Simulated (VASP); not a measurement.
The system is Si2P.

```
Si P
1.0
     3.01640    0.00000    0.00000
     0.00000    3.01640    0.00000
     0.00000    0.00000   10.74176
Si P
4 2
Direct
  0.00000 0.00000 0.81518
  0.00000 0.00000 0.18482
  0.00000 0.00000 0.50000
  0.50000 0.50000 0.00000
  0.50000 0.50000 0.33637
  0.50000 0.50000 0.66363
```

The cell was built by a generator and needn't be a form met in nature.

```yaml
Program: VASP 6.6.1
Task: relaxation of cell and atoms
Functional: PBE
Potentials_or_basis: VASP PAW PBE potentials, release 64 (Si, P)
Cutoff: 520 eV
k_mesh: 6 × 6 × 2
Occupations: gaussian, width 0.15 eV
Spin: no spin polarisation
```

At the start: pressure -6.9 GPa; volume 16.29 Å³/atom.

Task: Where does the relaxation end?

Result: Over 15 steps the energy falls by 123.1 meV/atom and the volume is 14.47 Å³/atom (-11.2 %); space group P4/mmm (No. 123, to 0.05 Å).

The path:
```csv
step,energy change (eV),largest force (eV/Å),pressure (GPa),volume (Å³)
1,0.0000,0.1432,-6.87,97.74
2,-0.3658,0.2416,-0.43,88.14
3,-0.3881,0.3053,1.66,85.94
4,-0.5072,0.3722,2.07,86.07
5,-0.5442,0.4190,1.69,86.09
6,-0.6551,0.2290,1.25,86.06
7,-0.6547,0.4398,1.53,85.65
8,-0.6875,0.3592,0.96,85.82
9,-0.7033,0.2679,1.17,85.97
10,-0.7050,0.2982,1.09,85.93
11,-0.7053,0.2859,1.15,85.94
12,-0.7163,0.2200,-1.01,87.92
13,-0.7248,0.2014,-0.63,87.67
14,-0.7333,0.1223,-0.25,87.31
15,-0.7384,0.0328,0.45,86.79
```

Final structure:
```
Si P
1.0
     3.09972    0.00000    0.00000
     0.00000    3.09972    0.00000
     0.00000    0.00000    9.03304
Si P
4 2
Direct
  0.00000 0.00000 0.82007
  0.00000 0.00000 0.17993
  0.00000 0.00000 0.50000
  0.50000 0.50000 0.00000
  0.50000 0.50000 0.32680
  0.50000 0.50000 0.67320
```

Cost: the PBE cell relaxation behind this (6 atoms in its input) took 54 s of wall time on one MPI rank of AMD EPYC 9R45 (Zen 5). The command was `mpirun -np 1 vasp_std > vasp.out`. The host was shared with other jobs.

Follow-up:

There is a warning in the output of the VASP run above:

```
Your highest band is occupied at some k-points! Unless you are
performing a calculation for an insulator or semiconductor, without
unoccupied bands, you have included TOO FEW BANDS!! Please increase
the parameter NBANDS in file INCAR to ensure that the highest band
is unoccupied at all k-points. It is always recommended to include
a few unoccupied bands to accelerate the convergence of
molecular-dynamics runs (even for insulators or semiconductors),
since the presence of unoccupied bands improves wavefunction
prediction and helps to suppress 'band-crossings'.
```

With 17 bands the highest one wasn't always empty. A run without an empty band can't tell whether further states should be occupied, and if they should, its results are off.

The run was repeated with this line in the INCAR, and nothing else changed:

```
NBANDS = 24
```

The warning no longer appears.

|  | first run | second run |
| --- | --- | --- |
| relaxed volume per atom (Å³) | 14.47 | 14.48 |
| relaxed length of the first cell vector (Å) | 3.100 | 3.096 |
| relaxed length of the third cell vector (Å) | 9.033 | 9.065 |

Here the values hardly move, which could only be known by checking.

Both runs used VASP 6.6.1, the later one in a build with local bug fixes. The second took 55 s on one core of an Intel Xeon 6975P-C, on a shared host.
